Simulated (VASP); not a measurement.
# NaNiS2O8 (C2/m) in VASP: single point with r2SCAN

Aim: the single point of NaNiS2O8 with r2SCAN.

All numbers are computed with VASP 6.6.1; they aren't measurements. Logs are shortened: lines on timing, memory, paths and dates and some standing lists are left out, and cuts for length are marked.

**1. The cell of the first run**

Symmetry: C2/m, No. 12, monoclinic system. The conventional cell has a = 8.067 Å, b = 5.190 Å, c = 7.177 Å, α = 90.00°, β = 91.87°, γ = 90.00°. Within 2.6 Å of Ni (site symmetry 2/m) lie 6 O at 1.97 to 2.03 Å. Within 1.9 Å of S (site symmetry m) lie 4 O at 1.44 to 1.50 Å. Within 3.2 Å of Na (site symmetry 2/m) lie 10 O at 2.45 to 3.17 Å. O (site symmetry m) has 1 S at 1.48 Å and 1 Ni at 1.97 Å within 2.0 Å. O (site symmetry m) has 1 S at 1.44 Å within 1.9 Å. O (site symmetry 1) has 1 S at 1.50 Å and 1 Ni at 2.03 Å within 2.1 Å.

**2. Single point, r2SCAN**

File POSCAR:

```
NaNiS2O8
1.0
    4.0333616100      2.5950312800      0.0000000000
    4.0333616100     -2.5950312800      0.0000000000
    0.2341864200      0.0000000000     -7.1727459300
Ni S Na O
1 2 1 8
Direct
    0.0000000000      0.0000000000      0.0000000000
    0.3619000000      0.3619000000      0.7784000000
    0.6381000000      0.6381000000      0.2216000000
    0.0000000000      0.0000000000      0.5000000000
    0.2401000000      0.2401000000      0.9378000000
    0.7599000000      0.7599000000      0.0622000000
    0.2886000000      0.2886000000      0.5979000000
    0.7114000000      0.7114000000      0.4021000000
    0.7028000000      0.2360000000      0.7974000000
    0.7640000000      0.2972000000      0.2026000000
    0.2972000000      0.7640000000      0.2026000000
    0.2360000000      0.7028000000      0.7974000000
```

File INCAR.step1:

```
PREC = Accurate ; ENCUT = 660
ISMEAR = -1 ; SIGMA = 0.1
LREAL = F ; LASPH = T
NELM = 120 ; NBANDS = 56
GGA = PE ; ALGO = Normal
EDIFF = 1E-5 ; LWAVE = T
LCHARG = F ; GGA_COMPAT = F
```

File INCAR.step2:

```
PREC = Accurate ; ENCUT = 660
EDIFF = 1E-6 ; ISMEAR = -1
SIGMA = 0.1 ; LREAL = F
LASPH = T ; NELM = 120
ALGO = Normal ; ISIF = 2
LWAVE = F ; LCHARG = T
METAGGA = R2SCAN ; LMIXTAU = T
LELF = T ; LVHAR = T
NBANDS = 56 ; ISTART = 1
GGA_COMPAT = F
```

File KPOINTS:

```
regular mesh
0
Gamma
  5 5 3
```

Potentials or basis: VASP PAW PBE potentials, release 64 (Ni_sv_GW, S, Na_sv, O).

The run is started by

```bash
$ cat potpaw_PBE.64/Ni_sv_GW/POTCAR potpaw_PBE.64/S/POTCAR potpaw_PBE.64/Na_sv/POTCAR potpaw_PBE.64/O/POTCAR > POTCAR
$ cp INCAR.step1 INCAR
$ mpirun -np 1 vasp_std > vasp.out
$ cp INCAR.step2 INCAR
$ mpirun -np 1 vasp_std > vasp.out
```

OUTCAR:

```text
PREC = Accurate
   ENCUT = 660
   EDIFF = 1E-6
   ISMEAR = -1
   LREAL = F
   LASPH = T
   NELM = 120
   ISIF = 2
   METAGGA = R2SCAN
   ISTART = 1

 ion  position               nearest neighbor table
   1  0.000  0.000  0.000-   5 1.97   6 1.97   9 2.03  10 2.03  11 2.03  12 2.03
   2  0.362  0.362  0.778-   7 1.44   5 1.48   9 1.50  12 1.50
   3  0.638  0.638  0.222-   8 1.44   6 1.48  10 1.50  11 1.50
   4  0.000  0.000  0.500-
   5  0.240  0.240  0.938-   2 1.48   1 1.97
   6  0.760  0.760  0.062-   3 1.48   1 1.97
   7  0.289  0.289  0.598-   2 1.44
   8  0.711  0.711  0.402-   3 1.44
   9  0.703  0.236  0.797-   2 1.50   1 2.03
  10  0.764  0.297  0.203-   3 1.50   1 2.03
  11  0.297  0.764  0.203-   3 1.50   1 2.03
  12  0.236  0.703  0.797-   2 1.50   1 2.03

  LATTYP: Found a base centered monoclinic cell.
 ALAT       =     8.0667232200
 B/A-ratio  =     0.6433916745
 C/A-ratio  =     0.8896509460
 COS(beta)  =    -0.0326320912

  Lattice vectors:

 A1 = (  -4.0333616100,  -2.5950312800,   0.0000000000)
 A2 = (  -4.0333616100,   2.5950312800,   0.0000000000)
 A3 = (   0.2341864200,   0.0000000000,  -7.1727459300)

Analysis of symmetry for initial positions (statically):
=====================================================================
 Subroutine PRICEL returns:
 Original cell was already a primitive cell.

 Routine SETGRP: Setting up the symmetry group for a
 base centered monoclinic supercell.

 Subroutine GETGRP returns: Found  4 space group operations
 (whereof  4 operations were pure point group operations)
 out of a pool of  4 trial point group operations.

The static configuration has the point symmetry C_2h.

Analysis of symmetry for dynamics (positions and initial velocities):
=====================================================================
 Subroutine PRICEL returns:
 Original cell was already a primitive cell.

 Routine SETGRP: Setting up the symmetry group for a
 base centered monoclinic supercell.

 Subroutine GETGRP returns: Found  4 space group operations
 (whereof  4 operations were pure point group operations)
 out of a pool of  4 trial point group operations.

The dynamic configuration has the point symmetry C_2h.

 Subroutine INISYM returns: Found  4 space group operations
 (whereof  4 operations are pure point group operations),
 and found     1 'primitive' translations

----------------------------------------------------------------------------------------

                                     Primitive cell

  volume of cell :     150.1500

  direct lattice vectors                    reciprocal lattice vectors
     4.033361610  2.595031280  0.000000000     0.123966073  0.192675905  0.004047428
     4.033361610 -2.595031280  0.000000000     0.123966073 -0.192675905  0.004047428
     0.234186420  0.000000000 -7.172745930     0.000000000  0.000000000 -0.139416621

  length of vectors
     4.796060177  4.796060177  7.176567944     0.229146183  0.229146183  0.139416621

  position of ions in fractional coordinates (direct lattice)
     0.000000000  0.000000000  0.000000000
     0.361900000  0.361900000  0.778400000
     0.638100000  0.638100000  0.221600000
     0.000000000  0.000000000  0.500000000
     0.240100000  0.240100000  0.937800000
     0.759900000  0.759900000  0.062200000
     0.288600000  0.288600000  0.597900000
     0.711400000  0.711400000  0.402100000
     0.702800000  0.236000000  0.797400000
     0.764000000  0.297200000  0.202600000
     0.297200000  0.764000000  0.202600000
     0.236000000  0.702800000  0.797400000

  ion indices of the primitive-cell ions
   primitive index   ion index
                 1           1
                 2           2
                 3           3
                 4           4
                 5           5
                 6           6
                 7           7
                 8           8
                 9           9
                10          10
                11          11
                12          12

----------------------------------------------------------------------------------------

 KPOINTS: regular mesh

Automatic generation of k-mesh.
 Grid dimensions read from file:
 generate k-points for:    5    5    3

 Generating k-lattice:

  Cartesian coordinates                     Fractional coordinates (reciprocal lattice)
     0.024793215  0.038535181  0.000809486     0.200000000  0.000000000 -0.000000000
     0.024793215 -0.038535181  0.000809486     0.000000000  0.200000000 -0.000000000
     0.000000000  0.000000000 -0.046472207     0.000000000  0.000000000  0.333333333

  Length of vectors
     0.045829237  0.045829237  0.046472207

  Shift w.r.t. Gamma in fractional coordinates (k-lattice)
     0.000000000  0.000000000  0.000000000

 Subroutine IBZKPT returns following result:
 ===========================================

 Found     24 irreducible k-points:

 Following reciprocal coordinates:
            Coordinates               Weight
  0.000000  0.000000  0.000000      1.000000
  0.200000  0.000000 -0.000000      4.000000
  0.400000  0.000000 -0.000000      4.000000
  0.200000  0.200000 -0.000000      2.000000
  0.400000  0.200000  0.000000      4.000000
 -0.400000  0.200000  0.000000      4.000000
[... 16 lines left out ...]
 -0.200000 -0.400000  0.333333      4.000000
 -0.200000 -0.200000  0.333333      2.000000
   k-points           NKPTS =     24   k-points in BZ     NKDIM =     24   number of bands    NBANDS=     56
   number of dos      NEDOS =    301   number of ions     NIONS =     12
   total plane-waves  NPLWV =  96000
   dimension x,y,z NGX =    40 NGY =   40 NGZ =   60
   dimension x,y,z NGXF=    80 NGYF=   80 NGZF=  120
   ions per type =               1   2   1   8
   NGX,Y,Z   is equivalent  to a cutoff of  13.87, 13.87, 13.90 a.u.
   NGXF,Y,Z  is equivalent  to a cutoff of  27.73, 27.73, 27.80 a.u.
 SYSTEM =  unknown system
   PREC   = accura    normal or accurate (medium, high low for compatibility)
   ISTART =      1    job   : 0-new  1-cont  2-samecut
   ICHARG =      0    charge: 1-file 2-atom 10-const
   ISPIN  =      1    spin polarized calculation?
   LNONCOLLINEAR =      F non collinear calculations
   LSORBIT =      F    spin-orbit coupling
   LASPH  =      T    aspherical Exc in radial PAW
   ENCUT  =  660.0 eV  48.51 Ry    6.96 a.u.  10.05 10.05 15.03*2*pi/ulx,y,z
   NELM   =    120;   NELMIN=  2; NELMDL=  0     # of ELM steps
   EDIFF  = 0.1E-05   stopping-criterion for ELM
   LREAL  =      F    real-space projection
   EDIFFG = 0.1E-04   stopping-criterion for IOM
   NSW    =      0    number of steps for IOM
   IBRION =     -1    ionic relax: 0-MD 1-quasi-New 2-CG
   NFREE  =      0    steps in history (QN), initial steepest desc. (CG)
   ISIF   =      2    stress and relaxation
   ISYM   =      2    0-nonsym 1-usesym 2-fastsym
   POTIM  = 0.5000    time-step for ionic-motion
   TEBEG  =    0.0;   TEEND  =   0.0 temperature during run
   PSTRESS=    0.0 pullay stress
   NELECT =      87.0000    total number of electrons
   NUPDOWN=      -1.0000    fix difference up-down
   EMIN   =  10.00;   EMAX   =-10.00  energy-range for DOS
   EFERMI =   0.00;   METHOD = LEGACY
   ISMEAR =    -1;   SIGMA  =   0.10  broadening in eV -4-tet -1-fermi 0-gaus
   EFERMI_NEDOS =   21; number of points for ismear=-14 and -15
   IALGO  =     38    algorithm
   IMIX   =      4    mixing-type and parameters
     AMIX     =   0.40;   BMIX     =  1.00
     AMIX_MAG =   1.60;   BMIX_MAG =  1.00
  volume/ion in A,a.u.               =      12.51        84.44
  Fermi-wavevector in a.u.,A,eV,Ry     =   1.364812  2.579121 25.343734  1.862712
  Thomas-Fermi vector in A             =   2.491095
   LORBIT       =      0    0 simple, 1 ext, 2 COOP (PROOUT), +10 PAW based schemes
   METAGGA = R2SCAN    functional components
   LHFCALC =     F    Hartree Fock is set to
   AEXX    =    0.0000 exact exchange contribution
   IVDW    =     0    specifies the selected vdW correction
   LEPSILON=     F    determine dielectric tensor
   LRPA    =     F    only Hartree local field effects (RPA)
 non-spin polarized calculation
  energy-cutoff  :      660.00
  volume of cell :      150.15
 maximum number of plane-waves:      5813
   NGX = 21   NGY = 21   NGZ = 31

 number of electron      87.0000023 magnetization

 Free energy of the ion-electron system (eV)
  ---------------------------------------------------
  ext. energy  EPLUGINS =         0.00000000
  ---------------------------------------------------
  free energy    TOTEN  =       -97.40320720 eV

  energy without entropy =      -97.25578537  energy(sigma->0) =      -97.32949629

 E-fermi :   1.1597     XC(G=0):  -9.9681

 val. band max:        1.1595573662   @ k =  -0.2000  -0.2000   0.3333
 cond. band min:       1.1604072462   @ k =   0.2000   0.2000  -0.0000
 fundamental gap:      0.0008498800
 Fermi energy:         1.1596519297

 k-point     1 :       0.0000    0.0000    0.0000
  band No.  band energies     occupation
      1    -106.5445      2.00000
      2     -65.5415      2.00000
      3     -65.4211      2.00000
      4     -65.3808      2.00000
      5     -50.6481      2.00000
      6     -23.9799      2.00000
[... 47 lines left out ...]
     54      11.0265      0.00000
     55      11.2607      0.00000

 k-point     2 :       0.2000    0.0000   -0.0000
  band No.  band energies     occupation
      1    -106.5445      2.00000
      2     -65.5415      2.00000
      3     -65.4211      2.00000
      4     -65.3808      2.00000
      5     -50.6481      2.00000
      6     -23.9481      2.00000
[... 47 lines left out ...]
     54      11.2784      0.00000
     55      11.5214      0.00000

 k-point     3 :       0.4000    0.0000   -0.0000
  band No.  band energies     occupation
      1    -106.5446      2.00000
      2     -65.5417      2.00000
      3     -65.4212      2.00000
      4     -65.3809      2.00000
      5     -50.6481      2.00000
      6     -23.8868      2.00000
[... 1152 lines left out ...]
 k-point    23 :      -0.2000   -0.4000    0.3333
  band No.  band energies     occupation
      1    -106.5447      2.00000
      2     -65.5418      2.00000
      3     -65.4212      2.00000
      4     -65.3810      2.00000
      5     -50.6481      2.00000
      6     -23.8819      2.00000
[... 47 lines left out ...]
     54      11.3186      0.00000
     55      11.5961      0.00000

 k-point    24 :      -0.2000   -0.2000    0.3333
  band No.  band energies     occupation
      1    -106.5446      2.00000
      2     -65.5417      2.00000
      3     -65.4211      2.00000
      4     -65.3809      2.00000
      5     -50.6481      2.00000
      6     -23.9304      2.00000
[... 47 lines left out ...]
     54      11.2210      0.00000
     55      11.3984      0.00000
 [bands above 55 left out]

------------------------ aborting loop because EDIFF is reached ----------------------------------------

  FORCE on cell =-STRESS in cart. coord.  units (eV):
  Direction    XX          YY          ZZ          XY          YZ          ZX
  --------------------------------------------------------------------------------------
  -------------------------------------------------------------------------------------
  Total       -6.6745795     -5.1165365     -5.6176659      0.0000000      0.0000000     -0.5170529
  in kB      -71.2212007    -54.5960799    -59.9433889      0.0000000      0.0000000     -5.5172205
  external PRESSURE =     -61.9202232 kB  Pullay stress =       0.0000000 kB

 VOLUME and BASIS-vectors are now :
 -----------------------------------------------------------------------------
  energy-cutoff  :      660.00
  volume of cell :      150.15
      direct lattice vectors                 reciprocal lattice vectors
     4.033361610  2.595031280  0.000000000     0.123966073  0.192675905  0.004047428
     4.033361610 -2.595031280  0.000000000     0.123966073 -0.192675905  0.004047428
     0.234186420  0.000000000 -7.172745930     0.000000000  0.000000000 -0.139416621

 POSITION                                       TOTAL-FORCE (eV/Angst)
 -----------------------------------------------------------------------------------
      0.00000      0.00000      0.00000        -0.000000     -0.000000     -0.000000
      3.10164      0.00000     -5.58327        -0.705725     -0.000000     -0.757543
      5.19927      0.00000     -1.58948         0.705725     -0.000000      0.757543
      0.11709      0.00000     -3.58637        -0.000000     -0.000000     -0.000000
      2.15644      0.00000     -6.72660        -0.233142     -0.000000     -0.150097
      6.14447      0.00000     -0.44614         0.233142     -0.000000      0.150097
      2.46808      0.00000     -4.28858         0.180857     -0.000000     -0.071071
      5.83283      0.00000     -2.88416        -0.180857     -0.000000      0.071071
      3.97326      1.21136     -5.71955         0.109586      0.334664     -0.065321
      4.32765      1.21136     -1.45320        -0.109586      0.334664      0.065321
      4.32765     -1.21136     -1.45320        -0.109586     -0.334664      0.065321
      3.97326     -1.21136     -5.71955         0.109586     -0.334664     -0.065321
 -----------------------------------------------------------------------------------
    total drift:                                0.000000     -0.000000     -0.000000

  FREE ENERGIE OF THE ION-ELECTRON SYSTEM (eV)
  ---------------------------------------------------
  free  energy   TOTEN  =       -97.4032072021 eV

  energy  without entropy=      -97.2557853740  energy(sigma->0) =      -97.32949629
```

Wall time 9.9 min (1 thread of Intel Xeon 6975P-C (Granite Rapids), shared host); peak memory 0.52 GiB.

Results:

| Quantity | Value |
| --- | --- |
| Free energy | -97.4032 eV |
| Largest force | 1.035 eV/Å |
| Band gap on the k mesh | zero (an odd number of electrons rules out a gap without spin polarisation) |

Forces in eV/Å, atoms in the order of the input:
```
Ni   0.000  0.000  0.000
S   -0.706  0.000 -0.758
S    0.706  0.000  0.758
Na   0.000  0.000  0.000
O   -0.233  0.000 -0.150
O    0.233  0.000  0.150
O    0.181  0.000 -0.071
O   -0.181  0.000  0.071
O    0.110  0.335 -0.065
O   -0.110  0.335  0.065
O   -0.110 -0.335  0.065
O    0.110 -0.335 -0.065
```

Caveat: the cutoff is under 1.25 times the usual one of these potentials, so pressure, stress and relaxed cells hold a basis-set (Pulay) error; the PAW data sets were made with another functional, which shifts forces and pressure a little; an odd number of electrons without spin polarisation forces a metal; a magnetic or distorted state may lie lower; the run has no spin polarisation, though such a crystal can be magnetic; semilocal functionals often make such compounds metallic where correlation or magnetic order opens a gap, which also shifts bond lengths.

A second look at the settings:

There is a fault in the input of the VASP run above. ENCUT = 660 eV leaves little margin over the default cutoff (ENMAX) of the Na_sv potential. An incomplete basis shows most in the stress, where it acts as a false pressure (Pulay stress), and so also in a relaxed cell. The usual choice for stresses is about 1.3 times the largest ENMAX.

The run was repeated with this line in the INCAR, and nothing else changed:

```
ENCUT = 840
```

|  | first run | second run |
| --- | --- | --- |
| pressure (GPa) | -6.19 | -5.08 |
| largest force on an atom (eV/Å) | 1.035 | 1.035 |

With the change the pressure rises by 1.11 GPa. As far as this setting goes, the second run's values are the better ones. The other settings and the input cell are as before, and weren't tested.

Both runs used VASP 6.6.1, the later one in a build with local bug fixes that don't change this comparison. The second took 25 min on one core of an Intel Xeon 6975P-C, on a shared host.
